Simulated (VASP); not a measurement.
Input of a VASP 6.6.1 run:

File POSCAR:

```
TlBr
1.0
    3.9949064284      0.0000000000      0.0000000000
    0.0000000000      3.9949064284      0.0000000000
    0.0000000000      0.0000000000      3.9949064284
Tl Br
1 1
Direct
    0.0000000000      0.0000000000      0.0000000000
    0.5000000000      0.5000000000      0.5000000000
```

Contents of INCAR.step1:

```
PREC = Accurate ; ENCUT = 500
EDIFF = 1E-8 ; ISMEAR = 0
SIGMA = 0.01 ; LREAL = False
LASPH = True ; NELM = 80
ALGO = Normal ; LWAVE = True
LCHARG = False ; GGA = PE
```

The input INCAR.step2:

```
PREC = Accurate ; ENCUT = 500
EDIFF = 1E-8 ; ISMEAR = 0
SIGMA = 0.01 ; LREAL = False
LASPH = True ; NELM = 1
ALGO = Exact ; LWAVE = True
LCHARG = False ; GGA = PE
NBANDS = 276 ; LOPTICS = True
ISTART = 1
```

Contents of INCAR.step3:

```
PREC = Accurate ; ENCUT = 500
EDIFF = 1E-8 ; ISMEAR = 0
SIGMA = 0.01 ; LREAL = False
LASPH = True ; ALGO = EVGW0
LWAVE = False ; LCHARG = False
GGA = PE ; NELMGW = 1
NBANDS = 276 ; ENCUTGW = 150.0
NOMEGA = 48 ; PRECFOCK = Fast
ISTART = 1 ; NBANDSGW = 19
```

Contents of KPOINTS:

```
Automatic mesh
0
Gamma
  4 4 4
```

Potentials or basis: VASP PAW PBE potentials, release 64 (Tl_d_GW, Br_GW).

The run is started by

```console
$ cat potpaw_PBE.64/Tl_d_GW/POTCAR potpaw_PBE.64/Br_GW/POTCAR > POTCAR
$ cp INCAR.step1 INCAR
$ mpirun -np 1 vasp_std > vasp.out
$ cp INCAR.step2 INCAR
$ mpirun -np 1 vasp_std > vasp.out
$ cp INCAR.step3 INCAR
$ mpirun -np 1 vasp_std > vasp.out
```

(1) Estimate the quasiparticle gap.

(2) What does it give for the least direct quasiparticle gap?

(3) Predict the band gap on the k mesh, mean-field level.

## Answers

(1) 3.62 eV.

(2) 3.62 eV.

(3) 1.88 eV, direct.

Caveat: screening cutoff and mesh are small and nothing is extrapolated, so the quasiparticle values aren't converged; spin-orbit coupling is left out, which moves the levels of the heavy elements.

The VASP run behind this (2 atoms in its input) took 24 min on one MPI rank of AMD EPYC 7R13. The host was shared with other jobs.

A second look at the settings:

The output of the VASP run above holds a warning:

```
Automatic setting of frequency mesh for GW failed. Frequency mesh
properly not suitable for determining QP energies. Consider
increasing number of kpoints.
```

The frequency grid, with NOMEGA = 48 and OMEGAMAX left to VASP, is too coarse for a Kohn–Sham gap of 1.88 eV. The warning speaks of k-points, but it appears when OMEGAMAX/NOMEGA is more than about half the Kohn–Sham gap, and a denser frequency grid ends it on the same k mesh.

The run was repeated with these lines in the INCAR, and nothing else changed:

```
NOMEGA = 96
OMEGAMAX = 30
```

The warning no longer appears. A third run, with NOMEGA = 192, tests whether that is enough.

|  | first run | second run | third run |
| --- | --- | --- | --- |
| quasiparticle gap (eV) | 3.62 | 2.97 | 2.96 |

The coarse grid made the gap 0.65 eV wider than the second run's. Refining further moves it by only 0.01 eV, so about 2.96 eV is the value to keep from these settings. The k mesh, the bands and the response cutoff are unchanged, so this says nothing about their convergence.

All runs used VASP 6.6.1, the later ones in a build with local bug fixes that don't change this comparison. The second took 23 min on one core of an Intel Xeon Platinum 8375C, on a shared host.
